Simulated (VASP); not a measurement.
Set up this calculation in VASP 6.6.1, as the native input.

```yaml
Task: single point
Functional: PBE
Dispersion: D3(BJ)
Potentials_or_basis: VASP PAW PBE potentials, recommended
Cutoff: 300 eV
k_mesh: 12 × 12 × 4
Occupations: gaussian, width 0.02 eV
Spin: no spin polarisation
Potential_folders: C C
```

The structure of C lies in POSCAR:

```
C
1.0
    2.4560000000      0.0000000000      0.0000000000
   -1.2280000000      2.1269583900      0.0000000000
    0.0000000000      0.0000000000      6.6960000000
C
4
Direct
    0.0000000000      0.0000000000      0.7500000000
    0.0000000000      0.0000000000      0.2500000000
    0.3333333300      0.6666666700      0.7500000000
    0.6666666700      0.3333333300      0.2500000000
```

One way to write it, as run:

INCAR

```
SYSTEM = C
  ALGO = Fast
  EDIFF = 1E-7
  ENCUT = 300
  GGA = PE
  ISIF = 2
  ISMEAR = 0
  IVDW = 12
  LASPH = .TRUE.
  LCHARG = .FALSE.
  LREAL = .FALSE.
  LWAVE = .FALSE.
  NELM = 80
  PREC = Accurate
  SIGMA = 0.02
```

KPOINTS

```
k-points
0
G
  12 12 4
  0 0 0
```

Potentials or basis: VASP PAW PBE potentials, recommended.

Run with:

```console
$ cat potpaw_PBE.64/C/POTCAR > POTCAR
$ mpirun -np 1 vasp_std > vasp.out
```

Results of the run:

| Item | Value |
| --- | --- |
| Pressure | -12.8 GPa |
| Dispersion energy per atom | -0.157 eV |

Run time: 8 s on 1 thread of Intel(R) Xeon(R) 6975P-C (Granite Rapids), on a shared host, peak memory 0.13 GiB.

A closer look at the VASP input:

There is a fault in the input of the VASP run above. ENCUT = 300 eV lies below the default cutoff (ENMAX) of the C potential. An incomplete basis shows most in the stress, where it acts as a false pressure (Pulay stress), and so also in a relaxed cell. The usual choice for stresses is about 1.3 times the largest ENMAX.

The run was repeated with this line in the INCAR, and nothing else changed:

```
ENCUT = 520
```

|  | first run | second run |
| --- | --- | --- |
| pressure (GPa) | -12.80 | 3.79 |

With the change the pressure rises by 16.59 GPa. As far as this setting goes, the second run's values are the better ones. The other settings and the input cell are as before, and weren't tested.

Both runs used VASP 6.6.1, the later one in a build with local bug fixes that don't change this comparison. The second took 16 s on one core of an Intel Xeon 6975P-C, on a shared host.
